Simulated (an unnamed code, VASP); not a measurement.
## Cross-check of MgTe between VASP and the unnamed code

Wanted: the spread between two codes on one cell, functional and k mesh. The cell is taken from a series of VASP runs on this material, whose earlier steps may have relaxed, scaled or displaced it; both programs get it as it stands. Other levels of theory on this material are compared in a session of their own.

Program: the unnamed code. Level of theory: plane waves, with VASP 6.6.1 beside it; single point at LDA. Results are calculated unless marked as measured.

## 1. The starting structure

Symmetry: Fm-3m, No. 225, cubic system. Conventional cell: a = 5.945 Å, b = 5.945 Å, c = 5.945 Å, α = 90.00°, β = 90.00°, γ = 90.00°. Mg has 6 Te at 2.97 Å nearest. Nearest to Te lie 6 Mg at 2.97 Å. Farther neighbours and most contacts between anions are not listed.

## 2. VASP: single point, LDA

With cell and atoms fixed, the geometry can't cause a difference; cores, projectors, grids and the points listed under the comparison can.

Lines of VASP's logs that name or quote its potential files are left out.

Contents of INCAR:

```
SYSTEM = MgTe
PREC = Accurate
ENCUT = 400
EDIFF = 1E-08
NELM = 100
ISMEAR = 0
SIGMA = 0.02
LREAL = .FALSE.
ALGO = Normal
GGA = CA
NBANDS = 10
LORBIT = 11
LWAVE = .FALSE.
LCHARG = .FALSE.
KPAR = 4
```

Contents of POSCAR:

```
MgTe
1.0
    0.0000000000      2.9723950000      2.9723950000
    2.9723950000      0.0000000000      2.9723950000
    2.9723950000      2.9723950000      0.0000000000
Mg Te
1 1
Direct
    0.0000000000      0.0000000000      0.0000000000
    0.5000000000      0.5000000000      0.5000000000
```

Contents of KPOINTS:

```
Automatic mesh
0
Gamma
8 8 8
0 0 0
```

Contents of KPOINTS_OPT:

```
points round the band edges
26
Reciprocal
  0.0652173900   0.0652173900   0.1304347800 1
  0.5000000000   0.5000000000   0.0000000000 1
  0.0652173900   0.0614328191   0.1266502091 1
  0.0652173900   0.0690019609   0.1342193509 1
  0.0614328191   0.0652173900   0.1266502091 1
  0.0690019609   0.0652173900   0.1342193509 1
  0.0614328191   0.0614328191   0.1304347800 1
  0.0690019609   0.0690019609   0.1304347800 1
  0.0652173900   0.0510252493   0.1162426393 1
  0.0652173900   0.0794095307   0.1446269207 1
  0.0510252493   0.0652173900   0.1162426393 1
  0.0794095307   0.0652173900   0.1446269207 1
  0.0510252493   0.0510252493   0.1304347800 1
  0.0794095307   0.0794095307   0.1304347800 1
  0.5000000000   0.4962154291  -0.0037845709 1
  0.5000000000   0.5037845709   0.0037845709 1
  0.4962154291   0.5000000000  -0.0037845709 1
  0.5037845709   0.5000000000   0.0037845709 1
  0.4962154291   0.4962154291   0.0000000000 1
  0.5037845709   0.5037845709   0.0000000000 1
  0.5000000000   0.4858078593  -0.0141921407 1
  0.5000000000   0.5141921407   0.0141921407 1
  0.4858078593   0.5000000000  -0.0141921407 1
  0.5141921407   0.5000000000   0.0141921407 1
  0.4858078593   0.4858078593   0.0000000000 1
  0.5141921407   0.5141921407   0.0000000000 1
```

Potentials, in the order of the species: Mg and Te (LDA family, release 64).

Launch:

```bash
mpirun -np 4 vasp_std
```

Numbers of over 12 decimals in the logs are rounded to 6 here.

The program printed:

```text
[banner, memory and clock lines left out]
running    4 mpi-ranks, on    1 nodes
 distrk:  each k-point on    1 cores,    4 groups
 distr:  one band on    1 cores,    1 groups

 POSCAR found type information on POSCAR MgTe
 POSCAR found :  2 types and       2 ions
 LDA part: xc-table for (Slater(with rela. corr.)+CA(PZ))
 , standard interpolation
 POSCAR, INCAR and KPOINTS ok, starting setup
 FFT: planning ... GRIDC
 FFT: planning ... GRID_SOFT
 FFT: planning ... GRID
 WAVECAR not read
 entering main loop
       N       E                     dE             d eps       ncg     rms          rms(c)
DAV:   1     0.175918809525E+02    0.17592E+02   -0.26687E+03   580   0.494E+02
DAV:   2    -0.644661599526E+01   -0.24038E+02   -0.22976E+02   722   0.776E+01
DAV:   3    -0.754258928864E+01   -0.10960E+01   -0.10943E+01   724   0.191E+01
DAV:   4    -0.755261302915E+01   -0.10024E-01   -0.10023E-01   720   0.218E+00
DAV:   5    -0.755279915435E+01   -0.18613E-03   -0.18612E-03   712   0.260E-01    0.330E+00
DAV:   6    -0.735739737666E+01    0.19540E+00   -0.29729E-01   626   0.201E+00    0.216E+00
DAV:   7    -0.731169868402E+01    0.45699E-01   -0.18587E-01   654   0.163E+00    0.813E-01
DAV:   8    -0.730936692367E+01    0.23318E-02   -0.83903E-03   644   0.490E-01    0.234E-01
DAV:   9    -0.730929588601E+01    0.71038E-04   -0.44013E-04   714   0.120E-01    0.663E-02
DAV:  10    -0.730928981246E+01    0.60736E-05   -0.26757E-05   646   0.260E-02    0.309E-02
DAV:  11    -0.730928881942E+01    0.99303E-06   -0.66449E-06   650   0.116E-02    0.157E-02
DAV:  12    -0.730928870659E+01    0.11284E-06   -0.27407E-07   658   0.291E-03    0.694E-03
DAV:  13    -0.730928868267E+01    0.23910E-07   -0.84364E-08   654   0.123E-03    0.340E-04
DAV:  14    -0.730928868291E+01   -0.23107E-09   -0.17657E-09   374   0.281E-04
   1 F= -.73092887E+01 E0= -.73092887E+01  d E =-.591748E-11
 Start KPOINTS_OPT (optional k-point list driver)
k-point batch [1-26\26]
       N       E                     dE             ncg
DAV:   1     0.828345562664E+03   -0.27565E+04      528
DAV:   2     0.220835004675E+03   -0.60751E+03      678
DAV:   3     0.196046853287E+03   -0.24788E+02      724
DAV:   4     0.195883636744E+03   -0.16322E+00      690
DAV:   5     0.195882614165E+03   -0.10226E-02      678
DAV:   6     0.195882609176E+03   -0.49884E-05      704
DAV:   7     0.195882609156E+03   -0.20018E-07      676
DAV:   8     0.195882609155E+03   -0.10461E-08      680
```

Parts of OUTCAR (step 2):

```text
ion  position               nearest neighbor table
   1  0.000  0.000  0.000-   2 2.97   2 2.97   2 2.97   2 2.97   2 2.97   2 2.97
   2  0.500  0.500  0.500-   1 2.97   1 2.97   1 2.97   1 2.97   1 2.97   1 2.97

  LATTYP: Found a face centered cubic cell.
 ALAT       =     5.9447900000

 Subroutine GETGRP returns: Found 48 space group operations
 (whereof 48 operations were pure point group operations)

The static configuration has the point symmetry O_h .

 Found     29 irreducible k-points:

   k-points           NKPTS =     29   k-points in BZ     NKDIM =     29   number of bands    NBANDS=     10

   dimension x,y,z NGX =    28 NGY =   28 NGZ =   28
   dimension x,y,z NGXF=    56 NGYF=   56 NGZF=   56

   ENCUT  =  400.0 eV  29.40 Ry    5.42 a.u.   6.86  6.86  6.86*2*pi/ulx,y,z

   NELECT =       8.0000    total number of electrons

 k-points in reciprocal lattice and weights: Automatic mesh
   0.00000000  0.00000000  0.00000000       0.002
   0.12500000  0.00000000  0.00000000       0.016
   0.25000000  0.00000000  0.00000000       0.016
   0.37500000  0.00000000  0.00000000       0.016
   0.50000000  0.00000000  0.00000000       0.008
   0.12500000  0.12500000  0.00000000       0.012
   0.25000000  0.12500000  0.00000000       0.047
   0.37500000  0.12500000  0.00000000       0.047
   0.50000000  0.12500000  0.00000000       0.047
[...]
-0.37500000  0.50000000  0.12500000       0.023
  -0.25000000  0.50000000  0.25000000       0.012

 average (electrostatic) potential at core
       1 -37.4921       2 -89.6675

 E-fermi :   4.4958

 k-point     1 :       0.0000    0.0000    0.0000
  band No.  band energies     occupation
      1      -7.0408      2.00000
      2       4.4152      2.00000
      3       4.4152      2.00000
      4       4.4152      2.00000
      5       6.4477      0.00000
      6      10.4080      0.00000
      7      10.4080      0.00000
      8      10.4080      0.00000
      9      12.6251      0.00000
    ...

 k-point     2 :       0.1250    0.0000    0.0000
  band No.  band energies     occupation
      1      -6.9122      2.00000
      2       3.1767      2.00000
      3       4.3258      2.00000
      4       4.3258      2.00000
      5       7.3629      0.00000
      6      10.2202      0.00000
      7      10.5539      0.00000
      8      10.5539      0.00000
      9      11.3256      0.00000
    ...

 k-point     3 :       0.2500    0.0000    0.0000
  band No.  band energies     occupation
      1      -6.5622      2.00000
      2       1.4365      2.00000
      3       4.1351      2.00000
      4       4.1351      2.00000
      5       7.7668      0.00000
      6       9.7371      0.00000
      7       9.7371      0.00000
      8      10.7922      0.00000
      9      11.8138      0.00000
    ...

  Total       -0.8355776     -0.8355776     -0.8355776      0.0000000      0.0000000     -0.0000000
  in kB      -25.4887063    -25.4887063    -25.4887063      0.0000000      0.0000000     -0.0000000
  external PRESSURE =     -25.4887063 kB  Pullay stress =       0.0000000 kB

  energy-cutoff  :      400.00
  volume of cell :       52.52
      direct lattice vectors                 reciprocal lattice vectors
     0.000000000  2.972395000  2.972395000    -0.168214521  0.168214521  0.168214521
     2.972395000  0.000000000  2.972395000     0.168214521 -0.168214521  0.168214521
     2.972395000  2.972395000  0.000000000     0.168214521  0.168214521 -0.168214521

 POSITION                                       TOTAL-FORCE (eV/Angst)
 -----------------------------------------------------------------------------------
      0.00000      0.00000      0.00000         0.000000     -0.000000     -0.000000
      2.97240      2.97240      2.97240        -0.000000      0.000000      0.000000
 -----------------------------------------------------------------------------------
    total drift:                                0.000000      0.000000      0.000000

  FREE ENERGIE OF THE ION-ELECTRON SYSTEM (eV)
  ---------------------------------------------------
  free  energy   TOTEN  =        -7.3092886829 eV

  energy  without entropy=       -7.3092886829  energy(sigma->0) =       -7.30928868

 total charge
# of ion       s       p       d       tot
------------------------------------------
    1        0.155   0.115   0.025   0.294
    2        1.353   2.132   0.014   3.499
--------------------------------------------------
tot          1.507   2.247   0.039   3.793

[... 3 further parts left out ...]
```

The run ends at a pressure of -2.55 GPa.

## 3. The unnamed code: single point, LDA

The unnamed code runs on its default PAW (the set named soft_2) files.

The same cell, functional (in two slightly different forms), mesh and smearing now go to the unnamed code, which takes its cutoff from its data sets.

Contents of input.yaml:

```yaml
crystal:
  lattice:
    - [0.0, 2.972395, 2.972395]
    - [2.972395, 0.0, 2.972395]
    - [2.972395, 2.972395, 0.0]
  atoms:
    - { symbol: Mg, position: [0.0, 0.0, 0.0] }
    - { symbol: Te, position: [0.5, 0.5, 0.5] }
hamiltonian:
  xc: lda
  pseudopotentials: { kind: paw }
kpoints:
  mp_grid: { grid: [8, 8, 8] }
scf:
  occupations: { method: gaussian, width: 0.02 }
  n_extra_bands: 4
output:
  forces: true
  stress: true
  eigenvalues: true
```

Launch:

```bash
dft run input.yaml --threads 2 --pin off --max-ram 4608MiB --backend cpu --events-out ev --progress --plain --runs-dir out
```

The program printed:

```text
scf.n_extra_bands = 4 over 13 filled bands (N_el = 26.0): the run solves 17 bands
Engine: dft, aarch64-unknown-linux-gnu
Pseudopotentials: kind: paw
Pseudopotential: Mg, paw, valence charge 10, recommended cutoff 420 eV (normal), Mg.paw
Pseudopotential: Te, paw, valence charge 16, recommended cutoff 420 eV (normal), Te.paw
Functional definition: SPW92
  exchange = slater_x
  correlation = pw_c
Crystal: 2 atoms, lattice volume = 52.523 Å³
Basis set: ecut = 420 eV, 965 PW (Γ)
Bands: 17, of which v1, the nominal top of the filled ones, is band 13 counted from 1 (12 counted from 0)
Symmetry: 48 space group operations
Space group: Fm-3m (ITA 225), of the structure as read, at distance tolerance 3.7e-5 Å
k-points: 29 of 512
Non-local potential: Mg, projectors of the file, l = 0: 3, l = 1: 2, l = 2: 1
Non-local potential: Te, projectors of the file, l = 0: 2, l = 1: 2, l = 2: 2, l = 3: 2
PAW form: soft (Blöchl's): semilocal exchange-correlation on the pseudo side does not see the compensation charge
PAW frozen core: Mg, regenerated for the run's functional, and the local potential with it (the file was generated under x = pbe(κ = 0.804, μ = 0.219515), c = pbe(β = 0.066725))
PAW frozen core: Te, regenerated for the run's functional, and the local potential with it (the file was generated under x = pbe(κ = 0.804, μ = 0.219515), c = pbe(β = 0.066725))
PAW one-centre angular grid: Mg, 110 points (default); XC on 64 Gauss nodes
PAW one-centre angular grid: Te, 590 points (default); XC on 64 Gauss nodes
Initial density: superposition of atomic densities (neutral atoms: chi_scale 0, normalization atom), corrected by the library's trained network
Initial wavefunctions: pseudopotential atomic-orbital guess
Functional: x = slater, c = lda
SCF iter   1: F=—  HF=-8730.483910 eV  |F-HF|=—  |Δ(HF+E_count)|=         —  Δρ=5.21e-3  dr2=5.15e-3  ethr=1.77e-3  ⟨swp⟩=6.0  Hψ=2620  notcnv=0
preconditioner: auto → none  [insulator: Δε(μ)=0.352 eV  Ē_g=9.497 eV  σ=0.020 eV  W_gap=1.00  n_scr=14 (ndim 8)  ℏωp=14.5 eV  f_vac=0.000  D(μ)=0.00/eV (n_scr^D=0)  ε∞_Penn≈3.3]
SCF iter   2: F=—  HF=-8730.478354 eV  |F-HF|=—  |Δ(HF+E_count)|=   5.56e-3  Δρ=2.20e-3  dr2=1.05e-3  ethr=1.98e-5  ⟨swp⟩=2.0  Hψ=1218  notcnv=0
SCF iter   3: F=—  HF=-8730.478038 eV  |F-HF|=—  |Δ(HF+E_count)|=   3.16e-4  Δρ=4.05e-4  dr2=1.24e-4  ethr=4.04e-6  ⟨swp⟩=2.0  Hψ=976  notcnv=0
SCF iter   4: F=—  HF=-8730.477976 eV  |F-HF|=—  |Δ(HF+E_count)|=   6.19e-5  Δρ=1.41e-4  dr2=6.23e-6  ethr=4.76e-7  ⟨swp⟩=2.0  Hψ=754  notcnv=0
SCF iter   5: F=—  HF=-8730.477979 eV  |F-HF|=—  |Δ(HF+E_count)|=   3.41e-6  Δρ=3.71e-5  dr2=5.15e-7  ethr=2.40e-8  ⟨swp⟩=2.0  Hψ=855  notcnv=0
SCF iter   6: F=-8730.477979 eV  HF=-8730.477979 eV  |F-HF|=8.38e-9  |Δ(HF+E_count)|=   1.99e-7  Δρ=4.31e-6  dr2=1.10e-8  ethr=3.85e-10  ⟨swp⟩=5.2  Hψ=1940  notcnv=0
SCF 1 converged in 6 iterations: F = -8730.477979 eV  dr2 = 1.10e-8
  greatest PAW one-centre occupation: 1.000 electrons in one spin orbital (limit 2), on the Mg atom at site 0 (counted from 0), in its partial waves of l = 0
SCF converged after 6 iterations
Free energy (F): -8730.477979 eV
Harris-Foulkes:  -8730.477979 eV  (|F-HF|=8.38e-9)
Internal energy: -8730.477979 eV  (E = F + TS)
E sigma→0 (E₀):  -8730.477979 eV
Fermi energy:    7.604711 eV
--- Per-component energies (eV) ---
  E_band       = -604.869060
  E_kinetic    = 258.715721
  E_local      = -2795.374673  (includes V_loc(G=0)·N_el)
  E_nonlocal   = -208.042200
  E_hartree    = 1348.219133
  E_xc         = -153.147575
  E_vxc        = -142.985395  (∫ρ·V_xc dr)
  E_paw        = -4782.549322  (= ΣΔE_a)
  E_vpaw       = -413.625940  (= ΣTr[D̂ρ^β])
  E_aug_tail   = -0.000245  (compensation charges beyond the density's cutoff)
  E_ewald      = -2399.127958
  E_core_change = 0.829141  (= ΣΔE_core)
  E_smearing   = -0.000000  (= −TS)
  E_closure    = -0.000000  (closes the sum)
  Σ components = -8730.477979   (vs F -8730.477979, Δ=0.00e0)
--- Forces (eV/Å), atoms counted from 1 ---
  atom   1  Mg    -0.00000000     0.00000000     0.00000000
  atom   2  Te     0.00000000    -0.00000000     0.00000000
  max |Σ_I F_I| component: 2.92e-29 eV/Å
--- Stress (GPa, compression-positive) ---
       -2.399174       0.000000       0.000000
        0.000000      -2.399174       0.000000
        0.000000      -0.000000      -2.399174
  P = ⅓ Tr σ = -2.3992 GPa (-23.992 kbar)
--- Band table (eV; the first three rows and the last of 29) ---
  k-point 0: bands = [... 9 lower, -4.0634, 7.4240, 7.4240, 7.4240, 9.4299, 13.4764, 13.4764, 13.4764]
  k-point 1: bands = [... 9 lower, -3.9356, 6.1842, 7.3348, 7.3348, 10.3528, 13.2699, 13.6199, 13.6199]
  k-point 2: bands = [... 9 lower, -3.5881, 4.4494, 7.1447, 7.1447, 10.7742, 12.7930, 12.7930, 13.8132]
  k-point 28: bands = [... 9 lower, -2.5775, 4.2084, 4.2084, 4.6720, 10.6180, 12.6532, 13.8452, 13.8452]
```

Elapsed: 0.91 s, on 2 threads of Arm Neoverse V1, shared host; peak memory 0.3 GiB; 1.6 s of CPU time.

The column dr2 measures how far the density is from self-consistency, as an energy; F and HF (Harris–Foulkes) agree once it is small.

The run ends at a pressure of -2.40 GPa.

## 4. Side by side

Known differences besides the potentials themselves: the two LDA forms differ slightly; the data sets hold 26 valence electrons in the unnamed code (default PAW (the set named soft_2) files) and 8 in VASP; the cutoff is 420 eV in the unnamed code and 400 eV in VASP; VASP's log shows a relativistic correction to its local exchange, the unnamed code's none. Total energies have different zeros and are not compared.

The two programs side by side:

| quantity | unnamed code | VASP | difference |
| --- | --- | --- | --- |
| pressure (GPa) | -2.40 | -2.55 | +0.15 |
| gap on the k mesh (eV) | 0.361 | 0.337 | +0.025 |

A gap on the mesh is an upper bound, since the band edges may lie between its points.

## 5. What came out

| Item | Value |
| --- | --- |
| difference in gap on the k mesh (single point, LDA) | 0.025 eV |

In words: The difference in gap on the k mesh is 0.025 eV (single point, LDA), within the 0.08 eV picked in this series as the mark of a large difference. 5 further runs of this series are not shown here. Such differences can come from data sets, numerical settings and the points named under the comparisons, not from the functional's error against experiment.

## A fault in the set-up: two gaps read on unlike k points

Besides its 8×8×8 mesh, VASP's effective-mass run in step 2 was given 26 more k points in KPOINTS_OPT, and its gap of 0.337 eV was read over all of them. It found its valence top at (0.065, 0.065, 0.13), off the mesh. The unnamed code's gap is read on the mesh alone, so a comparison of the two mixes the programs' difference with one of sampling.

Below, "first run" is VASP's effective-mass run in step 2. The rerun leaves KPOINTS_OPT out, so that both programs see the same points.

Started by `mpirun -np 4 vasp_std`, the last run ends with:

```text
DAV:  12    -0.730928870657E+01    0.11283E-06   -0.27407E-07   658   0.291E-03    0.694E-03
DAV:  13    -0.730928868265E+01    0.23918E-07   -0.84362E-08   654   0.123E-03    0.340E-04
DAV:  14    -0.730928868292E+01   -0.26785E-09   -0.17637E-09   374   0.281E-04
   1 F= -.73092887E+01 E0= -.73092887E+01  d E =-.591748E-11
```

The runs side by side:

| run | k mesh | extra k points | gap (eV) |
| --- | --- | --- | --- |
| first run | 8×8×8 | 26 | 0.337 |
| the same again | 8×8×8 | 26 | 0.337 |
| rerun | 8×8×8 | 0 | 0.344 |

The first run was on 4 MPI ranks of Intel Xeon Platinum 8259CL at 2.50GHz (Skylake/Cascade Lake), shared host. The later ones used another build of VASP 6.6.1, on AMD EPYC (Zen 4 and Zen 5) in virtual machines on shared hosts, so their times compare only roughly.

On the mesh alone VASP's gap is 0.344 eV. The first run's 0.337 eV is the better estimate of the gap itself, since it saw more of the zone, but only the rerun's can be set beside the unnamed code's (differences are the unnamed code less VASP):

| gap (eV) | unnamed code | VASP, first | VASP, rerun | difference, first | difference, rerun |
| --- | --- | --- | --- | --- | --- |
| LDA effective-mass run (step 2) | 0.361 | 0.337 | 0.344 | +0.025 | +0.018 |

For this pair, the last column replaces the difference in the gap given above, and any verdict drawn from it.

[Lines on the potential files, build, host, timing and source positions are cut from VASP's logs without a mark.]

[Logs are printed without paths, hosts, clocks, repeated set-up lines and the standing remarks that a program may print on its own settings, such as how far it seeks lower states.]

[Hosts, paths, dates, database ids (printed as entryN), source tags and the programs' standing remarks are cut or masked in the printed files.]
